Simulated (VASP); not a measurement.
## Te2Mo: what moves the LDA gap besides the functional

Aim: test what besides the functional moves the gap of Te2Mo. The starting structure is a measured crystal structure from the Crystallography Open Database. Cell and atoms stay as given unless a step says otherwise.

Main program and level: VASP 6.6.1; Kohn-Sham DFT with plane waves and PAW; LDA.

The database entry behind the starting cell has ideal inner coordinates that were not refined, so it need not match the best structure at ambient conditions.

**1. Set-up**

Symmetry: P6_3/mmc, No. 194, hexagonal system. The conventional cell has a = 3.519 Å, b = 3.519 Å, c = 13.964 Å, α = 90.00°, β = 90.00°, γ = 120.00°. Nearest to Te lie 3 Mo at 2.68 Å. Nearest to Mo lie 6 Te at 2.68 Å. Farther neighbours and most contacts between anions are not listed.

**2. Reference bands**

Input file INCAR:

```
SYSTEM = Te2Mo
PREC = Accurate
ENCUT = 350
EDIFF = 1E-06
NELM = 100
ISMEAR = 0
SIGMA = 0.03
LREAL = .FALSE.
ALGO = Normal
GGA = CA
NBANDS = 45
ISPIN = 2
MAGMOM = 0 0 0 0 1 -1
LMAXMIX = 4
LORBIT = 11
LWAVE = .FALSE.
LCHARG = .FALSE.
KPAR = 4
```

Input file POSCAR:

```
Te2Mo
1.0
    3.5190000000      0.0000000000      0.0000000000
   -1.7595000000      3.0475433959      0.0000000000
    0.0000000000      0.0000000000     13.9640000000
Te Mo
4 2
Direct
    0.6666666667      0.3333333333      0.3750000000
    0.3333333333      0.6666666667      0.8750000000
    0.6666666667      0.3333333333      0.1250000000
    0.3333333333      0.6666666667      0.6250000000
    0.6666666667      0.3333333333      0.7500000000
    0.3333333333      0.6666666667      0.2500000000
```

Input file KPOINTS:

```
Automatic mesh
0
Gamma
8 8 2
0 0 0
```

Input file KPOINTS_OPT:

```
Line mode
8
Line-mode
Reciprocal
  0.00000000   0.00000000   0.00000000 GAMMA
  0.50000000   0.00000000   0.00000000 M

  0.50000000   0.00000000   0.00000000 M
  0.33333333   0.33333333   0.00000000 K

  0.33333333   0.33333333   0.00000000 K
  0.00000000   0.00000000   0.00000000 GAMMA

  0.00000000   0.00000000   0.00000000 GAMMA
  0.00000000   0.00000000   0.50000000 A

  0.00000000   0.00000000   0.50000000 A
  0.50000000   0.00000000   0.50000000 L

  0.50000000   0.00000000   0.50000000 L
  0.33333333   0.33333333   0.50000000 H

  0.33333333   0.33333333   0.50000000 H
  0.00000000   0.00000000   0.50000000 A

  0.50000000   0.00000000   0.50000000 L
  0.50000000   0.00000000   0.00000000 M

  0.33333333   0.33333333   0.00000000 K
  0.33333333   0.33333333   0.50000000 H
```

PAW data sets: Te and Mo_sv (LDA family, release 64).

Run with:

```bash
> mpirun -np 4 vasp_std
```

What it wrote:

```text
[banner, memory and clock lines left out]
running    4 mpi-ranks, on    1 nodes
 distrk:  each k-point on    1 cores,    4 groups
 distr:  one band on    1 cores,    1 groups

 POSCAR found type information on POSCAR TeMo
 POSCAR found :  2 types and       6 ions
 LDA part: xc-table for (Slater(with rela. corr.)+CA(PZ))
 , standard interpolation
 POSCAR, INCAR and KPOINTS ok, starting setup
 FFT: planning ... GRIDC
 FFT: planning ... GRID_SOFT
 FFT: planning ... GRID
 WAVECAR not read
 entering main loop
       N       E                     dE             d eps       ncg     rms          rms(c)
DAV:   1     0.303126182070E+03    0.30313E+03   -0.21496E+04  4184   0.757E+02
DAV:   2    -0.270101098714E+02   -0.33014E+03   -0.31518E+03  4266   0.235E+02
DAV:   3    -0.420125098485E+02   -0.15002E+02   -0.14797E+02  4257   0.450E+01
DAV:   4    -0.422683010420E+02   -0.25579E+00   -0.25565E+00  4171   0.596E+00
DAV:   5    -0.422758869544E+02   -0.75859E-02   -0.75858E-02  4280   0.964E-01    0.246E+01
DAV:   6    -0.414934410546E+02    0.78245E+00   -0.39771E+00  3920   0.106E+01    0.988E+00
DAV:   7    -0.414306642474E+02    0.62777E-01   -0.21240E+00  3736   0.785E+00    0.705E+00
DAV:   8    -0.411586692938E+02    0.27199E+00   -0.52805E-01  3896   0.412E+00    0.204E+00
DAV:   9    -0.411718418251E+02   -0.13173E-01   -0.57571E-02  4200   0.838E-01    0.808E-01
DAV:  10    -0.411764348542E+02   -0.45930E-02   -0.24269E-03  4142   0.219E-01    0.520E-01
DAV:  11    -0.411789619437E+02   -0.25271E-02   -0.35606E-03  4288   0.316E-01    0.155E-01
DAV:  12    -0.411792823741E+02   -0.32043E-03   -0.27104E-04  4280   0.661E-02    0.980E-02
DAV:  13    -0.411793134861E+02   -0.31112E-04   -0.34819E-05  4043   0.265E-02    0.546E-02
DAV:  14    -0.411793741852E+02   -0.60699E-04   -0.19308E-05  4400   0.205E-02    0.326E-02
DAV:  15    -0.411793773008E+02   -0.31156E-05   -0.13586E-05  4290   0.188E-02    0.839E-03
DAV:  16    -0.411793775812E+02   -0.28039E-06   -0.13603E-06  2364   0.450E-03
   1 F= -.41179378E+02 E0= -.41179378E+02  d E =-.218838E-45  mag=    -0.0000
 Start KPOINTS_OPT (optional k-point list driver)
k-point batch [1-20\72]
       N       E                     dE             ncg
DAV:   1    -0.124860968010E+04   -0.24313E+05     4216
DAV:   2    -0.790104371783E+04   -0.66524E+04     4250
DAV:   3    -0.819869410731E+04   -0.29765E+03     4165
DAV:   4    -0.820366135880E+04   -0.49673E+01     4172
DAV:   5    -0.820380882612E+04   -0.14747E+00     4179
DAV:   6    -0.820381449386E+04   -0.56677E-02     4250
DAV:   7    -0.820381477272E+04   -0.27886E-03     4215
DAV:   8    -0.820381478737E+04   -0.14651E-04     3373
DAV:   9    -0.820381478819E+04   -0.82152E-06     2615
[...]
k-point batch [61-72\72]
       N       E                     dE             ncg
DAV:   1     0.603942178555E+04   -0.19769E+05     2560
DAV:   2     0.222171124128E+04   -0.38177E+04     2523
DAV:   3     0.204527174012E+04   -0.17644E+03     2487
DAV:   4     0.204241813526E+04   -0.28536E+01     2457
DAV:   5     0.204234095043E+04   -0.77185E-01     2460
DAV:   6     0.204233776946E+04   -0.31810E-02     2489
DAV:   7     0.204233761960E+04   -0.14986E-03     2474
DAV:   8     0.204233761229E+04   -0.73102E-05     1842
DAV:   9     0.204233761193E+04   -0.36541E-06     1441
```

Wall time 2.5 min (4 MPI ranks of AMD EPYC 7R43, shared host); peak memory 1.2 GiB; 9.7 min of CPU time.

Lines that name or quote the potential files are left out of all logs, and their timing lines are given in words.

OUTCAR, selected parts (step 2):

```text
ion  position               nearest neighbor table
   1  0.667  0.333  0.375-   6 2.68   6 2.68   6 2.68   3 3.49
   2  0.333  0.667  0.875-   5 2.68   5 2.68   5 2.68   4 3.49
   3  0.667  0.333  0.125-   6 2.68   6 2.68   6 2.68   1 3.49
   4  0.333  0.667  0.625-   5 2.68   5 2.68   5 2.68   2 3.49
   5  0.667  0.333  0.750-   2 2.68   4 2.68   2 2.68   4 2.68   2 2.68   4 2.68
   6  0.333  0.667  0.250-   1 2.68   3 2.68   1 2.68   3 2.68   1 2.68   3 2.68

  LATTYP: Found a hexagonal cell.
 ALAT       =     3.5190000000
 C/A-ratio  =     3.9681727764

 Subroutine GETGRP returns: Found 24 space group operations
 (whereof 12 operations were pure point group operations)

The static configuration has the point symmetry D_3d.
 The point group associated with its full space group is D_6h.

 Found     20 irreducible k-points:

   k-points           NKPTS =     20   k-points in BZ     NKDIM =     20   number of bands    NBANDS=     45

   dimension x,y,z NGX =    24 NGY =   24 NGZ =   90
   dimension x,y,z NGXF=    48 NGYF=   48 NGZF=  180

   ENCUT  =  350.0 eV  25.72 Ry    5.07 a.u.   5.37  5.37 21.30*2*pi/ulx,y,z

   NELECT =      52.0000    total number of electrons

 k-points in reciprocal lattice and weights: Automatic mesh
   0.00000000  0.00000000  0.00000000       0.008
   0.12500000  0.00000000  0.00000000       0.047
   0.25000000  0.00000000  0.00000000       0.047
   0.37500000  0.00000000  0.00000000       0.047
   0.50000000  0.00000000  0.00000000       0.023
   0.12500000  0.12500000  0.00000000       0.047
   0.25000000  0.12500000  0.00000000       0.094
   0.37500000  0.12500000  0.00000000       0.094
   0.25000000  0.25000000  0.00000000       0.047
[...]
0.25000000  0.25000000  0.50000000       0.047
   0.37500000  0.25000000  0.50000000       0.047

 average (electrostatic) potential at core
       1 -86.9723       2 -86.9723       3 -86.9723       4 -86.9723       5 -73.5103
       6 -73.5103

 E-fermi :   8.3896

 spin component 1
 k-point     1 :       0.0000    0.0000    0.0000
  band No.  band energies     occupation
    ...
     22       6.8101      1.00000
     23       6.8101      1.00000
     24       7.0299      1.00000
     25       7.7381      1.00000
     26       8.0953      1.00000
     27      10.9502      0.00000
     28      10.9502      0.00000
     29      11.0496      0.00000
     30      11.0496      0.00000
     31      11.2599      0.00000
    ...

 k-point     2 :       0.1250    0.0000    0.0000
  band No.  band energies     occupation
    ...
     22       6.5382      1.00000
     23       6.8174      1.00000
     24       7.0611      1.00000
     25       7.8375      1.00000
     26       7.9636      1.00000
     27      10.3525      0.00000
     28      10.3583      0.00000
     29      10.3922      0.00000
     30      10.5174      0.00000
     31      10.7730      0.00000
    ...

 k-point     3 :       0.2500    0.0000    0.0000
  band No.  band energies     occupation
    ...
     22       6.5583      1.00000
     23       6.6177      1.00000
     24       6.9195      1.00000
     25       7.0998      1.00000
     26       7.3029      1.00000
     27       9.2547      0.00000
     28       9.8759      0.00000
     29       9.9439      0.00000
     30       9.9975      0.00000
     31      10.2047      0.00000
    ...

 k-point     4 :       0.3750    0.0000    0.0000
  band No.  band energies     occupation
    ...
     22       6.6353      1.00000
     23       6.6802      1.00000
     24       6.9151      1.00000
     25       7.0814      1.00000
     26       7.2249      1.00000
     27       9.2337      0.00000
     28       9.3617      0.00000
     29       9.5151      0.00000
     30       9.7514      0.00000
     31      10.4490      0.00000
    ...

 k-point     5 :       0.5000    0.0000    0.0000
  band No.  band energies     occupation
    ...
     22       6.3230      1.00000
     23       6.9788      1.00000
     24       7.0372      1.00000
     25       7.3099      1.00000
     26       7.5320      1.00000
     27       9.1795      0.00000
     28       9.2347      0.00000
     29       9.4556      0.00000
     30       9.7106      0.00000
     31      10.7431      0.00000
    ...

 k-point     6 :       0.1250    0.1250    0.0000
  band No.  band energies     occupation
    ...
     22       6.3377      1.00000
     23       6.9619      1.00000
     24       7.0414      1.00000
     25       7.3513      1.00000
     26       7.7455      1.00000
     27       9.3988      0.00000
     28       9.7715      0.00000
     29      10.0054      0.00000
     30      10.0206      0.00000
     31      10.2611      0.00000
    ...

  Total       -0.8037563     -0.8037563      2.9342591     -0.0000000      0.0000000      0.0000000
  in kB       -8.5991589     -8.5991589     31.3927992     -0.0000000      0.0000000      0.0000000
  external PRESSURE =       4.7314938 kB  Pullay stress =       0.0000000 kB

  energy-cutoff  :      350.00
  volume of cell :      149.75
      direct lattice vectors                 reciprocal lattice vectors
     3.519000000  0.000000000  0.000000000     0.284171640  0.164066573  0.000000000
    -1.759500000  3.047543396  0.000000000     0.000000000  0.328133145  0.000000000
     0.000000000  0.000000000 13.964000000     0.000000000  0.000000000  0.071612718

 POSITION                                       TOTAL-FORCE (eV/Angst)
 -----------------------------------------------------------------------------------
      1.75950      1.01585      5.23650        -0.000000      0.000000      0.606516
     -0.00000      2.03170     12.21850        -0.000000     -0.000000      0.606516
      1.75950      1.01585      1.74550        -0.000000      0.000000     -0.606516
     -0.00000      2.03170      8.72750        -0.000000     -0.000000     -0.606516
      1.75950      1.01585     10.47300        -0.000000      0.000000     -0.000000
     -0.00000      2.03170      3.49100         0.000000     -0.000000     -0.000000
 -----------------------------------------------------------------------------------
    total drift:                               -0.000000      0.000000     -0.000000

  FREE ENERGIE OF THE ION-ELECTRON SYSTEM (eV)
  ---------------------------------------------------
  free  energy   TOTEN  =       -41.1793775812 eV

  energy  without entropy=      -41.1793775812  energy(sigma->0) =      -41.17937758

 total charge
# of ion       s       p       d       tot
------------------------------------------
    1        1.390   2.004   0.072   3.466
    2        1.390   2.004   0.072   3.466
    3        1.390   2.004   0.072   3.466
    4        1.390   2.004   0.072   3.466
    5        2.270   6.160   4.063  12.492
    6        2.270   6.160   4.063  12.492
--------------------------------------------------
tot         10.100  20.335   8.414  38.850

 magnetization (x)
# of ion       s       p       d       tot
------------------------------------------
    1        0.000   0.000  -0.000   0.000
    2       -0.000  -0.000   0.000  -0.000
    3        0.000   0.000  -0.000   0.000
    4       -0.000  -0.000   0.000  -0.000
    5        0.000   0.000  -0.000  -0.000
    6       -0.000  -0.000   0.000   0.000
--------------------------------------------------
tot          0.000   0.000   0.000   0.000

[... 1 further part left out ...]
```

The moments of the start collapse, so the state is non-magnetic; other starts or orders were not tried. Spin-orbit coupling is off here; with elements this heavy it can split and shift levels by tenths of an eV.

The reference gap is 0.704 eV.

**3. Bands with cell and atoms relaxed by LDA**

Against step 2 the input has another starting structure. The cell comes from a relaxation at this level, not shown (143.98 Å³).

INCAR is that of step 2.

Input file POSCAR:

```
Te2Mo
1.0
    3.4742081419      0.0000000000      0.0000000000
   -1.7371040709      3.0087525089      0.0000000000
    0.0000000000      0.0000000000     13.7742340045
Te Mo
4 2
Direct
    0.6666666667      0.3333333333      0.3806249810
    0.3333333333      0.6666666667      0.8806249810
    0.6666666667      0.3333333333      0.1193750190
    0.3333333333      0.6666666667      0.6193750190
    0.6666666667      0.3333333333      0.7500000000
    0.3333333333      0.6666666667      0.2500000000
```

KPOINTS is that of step 2.

KPOINTS_OPT is that of step 2.

Run with:

```bash
> mpirun -np 4 vasp_std
```

What it wrote:

```text
[... set-up lines as in an earlier step ...]
 entering main loop
       N       E                     dE             d eps       ncg     rms          rms(c)
DAV:   1     0.305238536319E+03    0.30524E+03   -0.21618E+04  4200   0.762E+02
DAV:   2    -0.273355019611E+02   -0.33257E+03   -0.31741E+03  4266   0.238E+02
DAV:   3    -0.421481558212E+02   -0.14813E+02   -0.14601E+02  4234   0.452E+01
DAV:   4    -0.423838347595E+02   -0.23568E+00   -0.23554E+00  4147   0.583E+00
[...]
DAV:  14    -0.412585116522E+02   -0.54282E-04   -0.17044E-05  4308   0.197E-02    0.270E-02
DAV:  15    -0.412585173942E+02   -0.57421E-05   -0.76871E-06  3960   0.130E-02    0.927E-03
DAV:  16    -0.412585176340E+02   -0.23978E-06   -0.10446E-06  2258   0.414E-03
   1 F= -.41258518E+02 E0= -.41258518E+02  d E =-.458305E-50  mag=    -0.0000
 Start KPOINTS_OPT (optional k-point list driver)
k-point batch [1-20\72]
       N       E                     dE             ncg
DAV:   1    -0.710996070071E+03   -0.24051E+05     4264
DAV:   2    -0.733162463849E+04   -0.66206E+04     4274
DAV:   3    -0.763725492637E+04   -0.30563E+03     4224
DAV:   4    -0.764222720205E+04   -0.49723E+01     4161
DAV:   5    -0.764235840017E+04   -0.13120E+00     4136
DAV:   6    -0.764236299170E+04   -0.45915E-02     4236
DAV:   7    -0.764236319382E+04   -0.20212E-03     4129
DAV:   8    -0.764236320321E+04   -0.93933E-05     3295
DAV:   9    -0.764236320367E+04   -0.45907E-06     2546
[...]
k-point batch [61-72\72]
       N       E                     dE             ncg
DAV:   1     0.647610210982E+04   -0.19594E+05     2544
DAV:   2     0.261289549831E+04   -0.38632E+04     2546
DAV:   3     0.243280044791E+04   -0.18010E+03     2476
DAV:   4     0.243001427307E+04   -0.27862E+01     2409
DAV:   5     0.242994438070E+04   -0.69892E-01     2469
DAV:   6     0.242994170427E+04   -0.26764E-02     2436
DAV:   7     0.242994158774E+04   -0.11652E-03     2498
DAV:   8     0.242994158255E+04   -0.51964E-05     1788
DAV:   9     0.242994158231E+04   -0.23829E-06     1405
```

Elapsed: 2 min, on 4 MPI ranks; peak memory 1.2 GiB; 8.2 min of CPU time.

From OUTCAR (step 3):

```text
  Total       -0.2400321     -0.2400321     -0.2483918     -0.0000000      0.0000000     -0.0000000
  in kB       -2.6709771     -2.6709771     -2.7640007     -0.0000000      0.0000000     -0.0000000
  external PRESSURE =      -2.7019850 kB  Pullay stress =       0.0000000 kB

 POSITION                                       TOTAL-FORCE (eV/Angst)
 -----------------------------------------------------------------------------------
      1.73710      1.00292      5.24282        -0.000000      0.000000      0.005681
     -0.00000      2.00584     12.12993        -0.000000      0.000000      0.005681
      1.73710      1.00292      1.64430        -0.000000     -0.000000     -0.005681
     -0.00000      2.00584      8.53142        -0.000000      0.000000     -0.005681
      1.73710      1.00292     10.33068        -0.000000     -0.000000      0.000000
     -0.00000      2.00584      3.44356         0.000000      0.000000      0.000000
 -----------------------------------------------------------------------------------
    total drift:                               -0.000000      0.000000     -0.000000

  FREE ENERGIE OF THE ION-ELECTRON SYSTEM (eV)
  ---------------------------------------------------
  free  energy   TOTEN  =       -41.2585176340 eV

  energy  without entropy=      -41.2585176340  energy(sigma->0) =      -41.25851763

 magnetization (x)
# of ion       s       p       d       tot
------------------------------------------
    1        0.000   0.000  -0.000   0.000
    2       -0.000  -0.000   0.000  -0.000
    3        0.000   0.000  -0.000   0.000
    4       -0.000  -0.000   0.000  -0.000
    5        0.000   0.000   0.000   0.000
    6       -0.000  -0.000  -0.000  -0.000
--------------------------------------------------
tot          0.000   0.000   0.000   0.000

[... 1 part as in an earlier step ...]

[... 2 further parts left out ...]
[key lines of the parts left out:]
E-fermi :   8.8674
```

With cell and atoms relaxed by LDA the gap is 0.633 eV, -0.072 eV from the reference.

(Continued in part 2 of 2.)

[Lines on the potential files, build, host, timing and source positions are cut from VASP's logs without a mark.]

[Logs are printed without paths, hosts, clocks, repeated set-up lines and the standing remarks that a program may print on its own settings, such as how far it seeks lower states.]

[Hosts, paths, dates, database ids (printed as entryN), source tags and the programs' standing remarks are cut or masked in the printed files.]
